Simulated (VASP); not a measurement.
# Ir4Pt (P-3m1) in VASP: notebook

Runs on Ir4Pt. Level: PBE. Tasks: relaxation of cell and atoms, relaxation of shape and atoms at fixed volume.

Everything below comes from runs of VASP 6.6.1. Logs are shortened: lines on timing, memory, paths and dates and some standing lists are left out, and cuts for length are marked.

### 1 The cell of the first run

Symmetry: P-3m1, No. 164, trigonal system. Conventional cell: a = 2.756 Å, b = 2.756 Å, c = 11.204 Å, α = 90.00°, β = 90.00°, γ = 120.00°. Ir (site symmetry 3m) has 9 Ir at 2.71 to 2.76 Å and 3 Pt at 2.79 Å within 3.6 Å. Ir (site symmetry 3m) has 12 Ir at 2.71 to 2.76 Å within 3.6 Å. Pt (site symmetry -3m) has 6 Pt at 2.76 Å and 6 Ir at 2.79 Å within 3.6 Å.

### 2 Relaxation of cell and atoms, PBE

Input file INCAR:

```
SYSTEM = Ir4Pt
ALGO = Fast
EDIFF = 1E-6
EDIFFG = -0.001
ENCUT = 600
GGA = PE
IBRION = 2
ISIF = 3
ISMEAR = 0
LASPH = .True.
LCHARG = .False.
LREAL = .False.
LWAVE = .False.
NELM = 100
NSW = 80
PREC = Accurate
SIGMA = 0.1
```

Input file KPOINTS:

```
k-points
0
Gamma
  12 12 4
  0 0 0
```

Input file POSCAR:

```
Ir4Pt
1.0
    2.7564803803      0.0000000000      0.0000000000
   -1.3782401902      2.3871820344      0.0000000000
    0.0000000000      0.0000000000     11.2040382835
Ir Pt
4 1
Direct
    0.3333333333      0.6666666667      0.7957608333
    0.3333333333      0.6666666667      0.3997966258
    0.6666666667      0.3333333333      0.2042391667
    0.6666666667      0.3333333333      0.6002033742
    0.0000000000      0.0000000000      0.0000000000
```

Potentials or basis: VASP PAW PBE potentials, release 64 (Ir, Pt).

Run with:

```bash
cat potpaw_PBE.64/Ir/POTCAR potpaw_PBE.64/Pt/POTCAR > POTCAR
mpirun -np 1 vasp_std > vasp.out
```

OUTCAR:

```text
SYSTEM = Ir4Pt
   EDIFF = 1E-6
   EDIFFG = -0.001
   ENCUT = 600
   GGA = PE
   IBRION = 2
   ISIF = 3
   ISMEAR = 0
   LASPH = .True.
   LREAL = .False.
   NELM = 100
   NSW = 80
   PREC = Accurate

 ion  position               nearest neighbor table
   1  0.333  0.667  0.796-   4 2.71   4 2.71   4 2.71   5 2.79   5 2.79   5 2.79
   2  0.333  0.667  0.400-   3 2.71   3 2.71   3 2.71   4 2.75   4 2.75   4 2.75
   3  0.667  0.333  0.204-   2 2.71   2 2.71   2 2.71   5 2.79   5 2.79   5 2.79
   4  0.667  0.333  0.600-   1 2.71   1 2.71   1 2.71   2 2.75   2 2.75   2 2.75
   5  0.000  0.000  0.000-   1 2.79   3 2.79   3 2.79   1 2.79   3 2.79   1 2.79

  LATTYP: Found a hexagonal cell.
 ALAT       =     2.7564803803
 C/A-ratio  =     4.0646174606

  Lattice vectors:

 A1 = (   2.7564803803,   0.0000000000,   0.0000000000)
 A2 = (  -1.3782401902,   2.3871820344,   0.0000000000)
 A3 = (   0.0000000000,   0.0000000000,  11.2040382835)

Analysis of symmetry for initial positions (statically):
=====================================================================
 Subroutine PRICEL returns:
 Original cell was already a primitive cell.

 Routine SETGRP: Setting up the symmetry group for a
 hexagonal supercell.

 Subroutine GETGRP returns: Found 12 space group operations
 (whereof 12 operations were pure point group operations)
 out of a pool of 24 trial point group operations.

The static configuration has the point symmetry D_3d.

Analysis of symmetry for dynamics (positions and initial velocities):
=====================================================================
 Subroutine PRICEL returns:
 Original cell was already a primitive cell.

 Routine SETGRP: Setting up the symmetry group for a
 hexagonal supercell.

 Subroutine GETGRP returns: Found 12 space group operations
 (whereof 12 operations were pure point group operations)
 out of a pool of 24 trial point group operations.

The dynamic configuration has the point symmetry D_3d.

 Subroutine INISYM returns: Found 12 space group operations
 (whereof 12 operations are pure point group operations),
 and found     1 'primitive' translations

----------------------------------------------------------------------------------------

                                     Primitive cell

  volume of cell :      73.7250

  direct lattice vectors                    reciprocal lattice vectors
     2.756480380  0.000000000  0.000000000     0.362781468  0.209451978  0.000000000
    -1.378240190  2.387182034  0.000000000     0.000000000  0.418903957  0.000000000
     0.000000000  0.000000000 11.204038283     0.000000000  0.000000000  0.089253533

  length of vectors
     2.756480380  2.756480380 11.204038283     0.418903957  0.418903957  0.089253533

  position of ions in fractional coordinates (direct lattice)
     0.333333333  0.666666667  0.795760833
     0.333333333  0.666666667  0.399796626
     0.666666667  0.333333333  0.204239167
     0.666666667  0.333333333  0.600203374
     0.000000000  0.000000000  0.000000000

  ion indices of the primitive-cell ions
   primitive index   ion index
                 1           1
                 2           2
                 3           3
                 4           4
                 5           5

----------------------------------------------------------------------------------------

 KPOINTS: k-points

Automatic generation of k-mesh.
 Grid dimensions read from file:
 generate k-points for:   12   12    4

 Generating k-lattice:

  Cartesian coordinates                     Fractional coordinates (reciprocal lattice)
     0.030231789  0.017454332  0.000000000     0.083333333 -0.000000000  0.000000000
     0.000000000  0.034908663  0.000000000     0.000000000  0.083333333  0.000000000
     0.000000000  0.000000000  0.022313383     0.000000000  0.000000000  0.250000000

  Length of vectors
     0.034908663  0.034908663  0.022313383

  Shift w.r.t. Gamma in fractional coordinates (k-lattice)
     0.000000000  0.000000000  0.000000000

 Subroutine IBZKPT returns following result:
 ===========================================

 Found     69 irreducible k-points:

 Following reciprocal coordinates:
            Coordinates               Weight
  0.000000  0.000000  0.000000      1.000000
  0.083333  0.000000  0.000000      6.000000
  0.166667  0.000000  0.000000      6.000000
  0.250000  0.000000  0.000000      6.000000
  0.333333  0.000000  0.000000      6.000000
  0.416667  0.000000  0.000000      6.000000
[... 16 lines left out ...]
  0.166667  0.000000  0.250000      6.000000
  0.000000  0.166667  0.250000      6.000000
 [... further k-points ...]
   k-points           NKPTS =     69   k-points in BZ     NKDIM =     69   number of bands    NBANDS=     27
   number of dos      NEDOS =    301   number of ions     NIONS =      5
   total plane-waves  NPLWV =  51840
   dimension x,y,z NGX =    24 NGY =   24 NGZ =   90
   dimension x,y,z NGXF=    48 NGYF=   48 NGZF=  180
   ions per type =               4   1
   NGX,Y,Z   is equivalent  to a cutoff of  14.47, 14.47, 13.35 a.u.
   NGXF,Y,Z  is equivalent  to a cutoff of  28.95, 28.95, 26.71 a.u.
 SYSTEM =  Ir4Pt
   PREC   = accura    normal or accurate (medium, high low for compatibility)
   ISTART =      0    job   : 0-new  1-cont  2-samecut
   ICHARG =      2    charge: 1-file 2-atom 10-const
   ISPIN  =      1    spin polarized calculation?
   LNONCOLLINEAR =      F non collinear calculations
   LSORBIT =      F    spin-orbit coupling
   LASPH  =      T    aspherical Exc in radial PAW
   ENCUT  =  600.0 eV  44.10 Ry    6.64 a.u.   5.51  5.51 22.38*2*pi/ulx,y,z
   NELM   =    100;   NELMIN=  2; NELMDL= -5     # of ELM steps
   EDIFF  = 0.1E-05   stopping-criterion for ELM
   LREAL  =      F    real-space projection
   EDIFFG = -.1E-02   stopping-criterion for IOM
   NSW    =     80    number of steps for IOM
   IBRION =      2    ionic relax: 0-MD 1-quasi-New 2-CG
   NFREE  =      1    steps in history (QN), initial steepest desc. (CG)
   ISIF   =      3    stress and relaxation
   ISYM   =      2    0-nonsym 1-usesym 2-fastsym
   POTIM  = 0.5000    time-step for ionic-motion
   TEBEG  =    0.0;   TEEND  =   0.0 temperature during run
   PSTRESS=    0.0 pullay stress
   NELECT =      46.0000    total number of electrons
   NUPDOWN=      -1.0000    fix difference up-down
   EMIN   =  10.00;   EMAX   =-10.00  energy-range for DOS
   EFERMI =   0.00;   METHOD = LEGACY
   ISMEAR =     0;   SIGMA  =   0.10  broadening in eV -4-tet -1-fermi 0-gaus
   EFERMI_NEDOS =   21; number of points for ismear=-14 and -15
   IALGO  =     68    algorithm
   IMIX   =      4    mixing-type and parameters
     AMIX     =   0.40;   BMIX     =  1.00
     AMIX_MAG =   1.60;   BMIX_MAG =  1.00
  volume/ion in A,a.u.               =      14.75        99.50
  Fermi-wavevector in a.u.,A,eV,Ry     =   1.398908  2.643552 26.625827  1.956943
  Thomas-Fermi vector in A             =   2.522020
   LORBIT       =      0    0 simple, 1 ext, 2 COOP (PROOUT), +10 PAW based schemes
   GGA     = PE    functional components
   LHFCALC =     F    Hartree Fock is set to
   AEXX    =    0.0000 exact exchange contribution
   IVDW    =     0    specifies the selected vdW correction
   LEPSILON=     F    determine dielectric tensor
   LRPA    =     F    only Hartree local field effects (RPA)
 conjugate gradient relaxation of ions
 non-spin polarized calculation
 RMM-DIIS sequential band-by-band and
 Gauss-broadening in eV      SIGMA  =   0.10
  energy-cutoff  :      600.00
  volume of cell :       73.73
 maximum number of plane-waves:      2517
 NGX is ok and might be reduce to    24
   NGX = 11   NGY = 11   NGZ = 45

--------------------------------------- Ionic step        1  -------------------------------------------

 number of electron      46.0000000 magnetization

 Free energy of the ion-electron system (eV)
  ---------------------------------------------------
  ext. energy  EPLUGINS =         0.00000000
  ---------------------------------------------------
  free energy    TOTEN  =       -41.22721646 eV

  energy without entropy =      -41.19432588  energy(sigma->0) =      -41.21077117

------------------------ aborting loop because EDIFF is reached ----------------------------------------

  FORCE on cell =-STRESS in cart. coord.  units (eV):
  Direction    XX          YY          ZZ          XY          YZ          ZX
  --------------------------------------------------------------------------------------
  -------------------------------------------------------------------------------------
  Total        0.1460377      0.1460377      0.1867790     -0.0000000      0.0000000      0.0000000
  in kB        3.1736612      3.1736613      4.0590421     -0.0000000      0.0000000      0.0000000
  external PRESSURE =       3.4687882 kB  Pullay stress =       0.0000000 kB
[... 98 lines left out ...]
  FREE ENERGIE OF THE ION-ELECTRON SYSTEM (eV)
  ---------------------------------------------------
  free  energy   TOTEN  =       -41.2273181325 eV

  energy  without entropy=      -41.1943706439  energy(sigma->0) =      -41.21084439

[... ionic steps 4 to 26 ...]

--------------------------------------- Ionic step       27  -------------------------------------------

 number of electron      46.0000000 magnetization

------------------------ aborting loop because EDIFF is reached ----------------------------------------

  FORCE on cell =-STRESS in cart. coord.  units (eV):
  Direction    XX          YY          ZZ          XY          YZ          ZX
  --------------------------------------------------------------------------------------
  -------------------------------------------------------------------------------------
  Total       -0.0045383     -0.0045383     -0.0070240      0.0000000      0.0000000     -0.0000000
  in kB       -0.0985269     -0.0985269     -0.1524916      0.0000000      0.0000000     -0.0000000
  external PRESSURE =      -0.1165152 kB  Pullay stress =       0.0000000 kB
[... 63 lines left out ...]
  energy  without entropy=      -41.1944438993  energy(sigma->0) =      -41.21090054

--------------------------------------- Ionic step       29  -------------------------------------------

 number of electron      46.0000000 magnetization

 Free energy of the ion-electron system (eV)
  ---------------------------------------------------
  ext. energy  EPLUGINS =         0.00000000
  ---------------------------------------------------
  free energy    TOTEN  =       -41.22735727 eV

  energy without entropy =      -41.19444778  energy(sigma->0) =      -41.21090253

 E-fermi :  10.1665     XC(G=0): -13.7122

 val. band max:       10.1664107031   @ k =   0.1667   0.0000   0.5000
 cond. band min:      10.1669173767   @ k =   0.4167   0.0833   0.2500
 fundamental gap:      0.0005066736
 Fermi energy:        10.1665009062

 k-point     1 :       0.0000    0.0000    0.0000
  band No.  band energies     occupation
      1      -0.5579      2.00000
      2       0.9539      2.00000
      3       1.0168      2.00000
      4       2.3849      2.00000
      5       2.5154      2.00000
      6       5.6819      2.00000
[... 709 lines left out ...]
     26       9.4833      2.00000
     27      10.0158      1.96696

 [... further k-points ...]
[... 5 lines left out ...]
  --------------------------------------------------------------------------------------
  -------------------------------------------------------------------------------------
  Total        0.0000495      0.0000495     -0.0039217     -0.0000000     -0.0000000      0.0000000
  in kB        0.0010754      0.0010754     -0.0851403     -0.0000000     -0.0000000      0.0000000
  external PRESSURE =      -0.0276632 kB  Pullay stress =       0.0000000 kB
[... 20 lines left out ...]
  FREE ENERGIE OF THE ION-ELECTRON SYSTEM (eV)
  ---------------------------------------------------
  free  energy   TOTEN  =       -41.2273572741 eV

  energy  without entropy=      -41.1944477766  energy(sigma->0) =      -41.21090253

 reached required accuracy - stopping structural energy minimisation
```

Wall time 25 min (1 thread of Intel Xeon Platinum 8259CL at 2.50GHz (Skylake/Cascade Lake), shared host); peak memory 0.35 GiB.

What came out:

| Item | Value |
| --- | --- |
| Free energy | -41.2274 eV |
| Relaxed volume | 14.76 Å³/atom |
| Relaxed cell | a = 2.757 Å, b = 2.757 Å, c = 11.209 Å, α = 90.00°, β = 90.00°, γ = 120.00° |
| Space group after relaxing (to 0.05 Å) | P-3m1 (No. 164) |
| Energy gained by relaxing | 0.0 meV/atom |
| Ionic steps | 29 |
| Pressure after relaxing | 0.0 GPa |

The path:
| step | energy change (eV) | largest force (eV/Å) | pressure (GPa) | volume (Å³) |
| --- | --- | --- | --- | --- |
| 1 | 0.0000 | 0.0322 | 0.35 | 73.73 |
| 2 | 0.0009 | 0.0159 | -1.17 | 74.07 |
| 3 | -0.0001 | 0.0229 | -0.02 | 73.81 |
| 4 | -0.0001 | 0.0222 | -0.03 | 73.81 |
| 5 | -0.0001 | 0.0067 | 0.00 | 73.80 |
| 6 | -0.0001 | 0.0083 | -0.02 | 73.80 |
| 7 | -0.0001 | 0.0038 | 0.10 | 73.78 |
| 8 | -0.0001 | 0.0078 | 0.06 | 73.79 |
| 9 | -0.0001 | 0.0019 | 0.05 | 73.79 |
| 10 | -0.0001 | 0.0035 | 0.06 | 73.79 |
| 11 | -0.0001 | 0.0030 | 0.05 | 73.79 |
| 12 | -0.0001 | 0.0035 | 0.04 | 73.79 |
| 13 | -0.0001 | 0.0015 | -0.04 | 73.81 |
| 14 | -0.0001 | 0.0029 | -0.01 | 73.80 |
| 15 | -0.0001 | 0.0032 | -0.01 | 73.80 |
| 16 | -0.0001 | 0.0034 | 0.02 | 73.79 |
| 17 | -0.0001 | 0.0030 | 0.01 | 73.80 |
| 18 | -0.0001 | 0.0033 | 0.00 | 73.80 |
| 19 | -0.0001 | 0.0028 | 0.00 | 73.80 |
| 20 | -0.0001 | 0.0018 | 0.00 | 73.80 |
| 21 | -0.0001 | 0.0012 | 0.00 | 73.80 |
| 22 | -0.0001 | 0.0028 | 0.00 | 73.80 |
| 23 | -0.0001 | 0.0017 | -0.01 | 73.80 |
| 24 | -0.0001 | 0.0014 | -0.01 | 73.80 |
| 25 | -0.0001 | 0.0028 | -0.01 | 73.80 |
| 26 | -0.0001 | 0.0014 | -0.01 | 73.80 |
| 27 | -0.0001 | 0.0015 | -0.01 | 73.80 |
| 28 | -0.0001 | 0.0010 | -0.01 | 73.80 |
| 29 | -0.0001 | 0.0010 | 0.00 | 73.80 |

Final structure:
```
Ir Pt
1.0
     2.75727    0.00000    0.00000
    -1.37863    2.38786    0.00000
     0.00000    0.00000   11.20871
Ir Pt
4 1
Direct
  0.33333 0.66667 0.79594
  0.33333 0.66667 0.39978
  0.66667 0.33333 0.20406
  0.66667 0.33333 0.60022
  0.00000 0.00000 0.00000
```

Caveat: the bands computed are all filled at some k points, so no gap is given; spin-orbit coupling is left out, which moves the levels of the heavy elements.

### 3 Relaxation of cell and atoms, PBE

This run uses another cell than the first one, of 14.79 Å³/atom, 1.003 times its volume.

Input file INCAR:

```
PREC = Accurate ; ENCUT = 600
EDIFF = 1E-6 ; ISMEAR = 0
SIGMA = 0.1 ; LREAL = F
LASPH = T ; NELM = 60
ALGO = Fast ; ISIF = 3
LWAVE = F ; LCHARG = F
GGA = PE ; IBRION = 2
NSW = 100 ; EDIFFG = -0.01
```

Input file KPOINTS:

```
regular mesh
0
Gamma
  12 12 4
```

Input file POSCAR:

```
Ir4Pt
1.0
    2.7655435530      0.0000000000      0.0000000000
   -1.3827717765      2.3950309722      0.0000000000
    0.0000000000      0.0000000000     11.1664413295
Ir Pt
4 1
Direct
    0.3333333333      0.6666666667      0.7942504156
    0.3333333333      0.6666666667      0.4000701005
    0.6666666667      0.3333333333      0.2057495844
    0.6666666667      0.3333333333      0.5999298995
    0.0000000000      0.0000000000      0.0000000000
```

Potentials or basis: VASP PAW PBE potentials, release 64 (Ir, Pt).

Run with:

```bash
cat potpaw_PBE.64/Ir/POTCAR potpaw_PBE.64/Pt/POTCAR > POTCAR
mpirun -np 1 vasp_std > vasp.out
```

Run time: 19 min. Hardware: 1 thread of Intel Xeon Platinum 8259CL at 2.50GHz (Skylake/Cascade Lake), shared host; peak memory 0.35 GiB.

It converged, with:

```
Free energy                            : -41.2274 eV
Relaxed volume                         : 14.76 Å³/atom
Relaxed cell                           : a = 2.757 Å, b = 2.757 Å, c = 11.208 Å, α = 90.00°, β = 90.00°, γ = 120.00°
Space group after relaxing (to 0.05 Å) : P-3m1 (No. 164)
Energy gained by relaxing              : 1.6 meV/atom
Ionic steps                            : 10
Pressure after relaxing                : 0.0 GPa
Largest force after relaxing           : 0.008 eV/Å
```

Forces on the atoms (eV/Å):
```
Ir   0.000  0.000 -0.002
Ir   0.000  0.000 -0.008
Ir   0.000  0.000  0.002
Ir   0.000  0.000  0.008
Pt   0.000  0.000  0.000
```

Step by step:
```tsv
step	energy change (eV)	largest force (eV/Å)	pressure (GPa)	volume (Å³)
1	0.0000	0.2660	-0.38	73.96
2	-0.0046	0.1061	1.03	73.58
3	-0.0064	0.1179	0.52	73.71
4	-0.0062	0.0613	-1.38	74.12
5	-0.0071	0.0635	-0.39	73.90
6	-0.0081	0.0174	0.00	73.79
7	-0.0081	0.0124	0.04	73.79
8	-0.0081	0.0162	0.05	73.79
9	-0.0081	0.0037	-0.13	73.82
10	-0.0081	0.0084	-0.05	73.81
```

Final structure:
```xyz
5
Lattice="2.7575 0.0000 0.0000 -1.3787 2.3881 0.0000 0.0000 0.0000 11.2084" Properties=species:S:1:pos:R:3 pbc="T T T"
Ir    0.0000    1.5920    8.9213
Ir    0.0000    1.5920    4.4811
Ir    1.3787    0.7960    2.2871
Ir    1.3787    0.7960    6.7273
Pt    0.0000    0.0000    0.0000
```

Levels at points of the mesh, in eV from the Fermi level:
```
           k point  band 20  band 21  band 22  band 23  band 24  band 25
(0.00, 0.00, 0.00)    -2.06    -1.72    -1.72    -1.59    -1.59    -0.96
(0.50, 0.00, 0.00)     0.10     0.60     0.69     0.71     0.88     1.08
(0.00, 0.00, 0.50)    -1.81    -1.81    -1.64    -1.64    -0.67    -0.67
(0.50, 0.00, 0.50)     0.28     0.70     0.70     0.86     0.95     1.11
```

Caveat: the bands computed are all filled at some k points, so no gap is given; spin-orbit coupling is left out, which moves the levels of the heavy elements.

(Continued in part 2 of 2.)

Follow-up:

There is a warning in the output of some of the VASP runs behind these results:

```
Your highest band is occupied at some k-points! Unless you are
performing a calculation for an insulator or semiconductor, without
unoccupied bands, you have included TOO FEW BANDS!! Please increase
the parameter NBANDS in file INCAR to ensure that the highest band
is unoccupied at all k-points. It is always recommended to include
a few unoccupied bands to accelerate the convergence of
molecular-dynamics runs (even for insulators or semiconductors),
since the presence of unoccupied bands improves wavefunction
prediction and helps to suppress 'band-crossings'.
```

With so few bands the highest one wasn't always empty. A run without an empty band can't tell whether further states should be occupied, and if they should, its results are off.

The runs in the next table were repeated with the change shown and all else as before. The warning no longer appears. No other runs are compared here.

| run | change | quantity | first run | second run |
| --- | --- | --- | --- | --- |
| Ir4Pt, PBE, 12×12×4 mesh, input cell of 14.75 Å³ per atom | NBANDS default → 38 | energy per atom, σ → 0 (eV) | -8.2422 | -8.2423 |
| Ir4Pt, PBE, 12×12×4 mesh, input cell of 14.79 Å³ per atom | NBANDS default → 38 | energy per atom, σ → 0 (eV) | -8.2422 | -8.2423 |

The values in the table hardly move, which could only be known by checking.

All runs used VASP 6.6.1, the later ones in a build with local bug fixes. The second runs took 9.5 min to 20 min each on one core of an Intel Xeon, on a shared host.
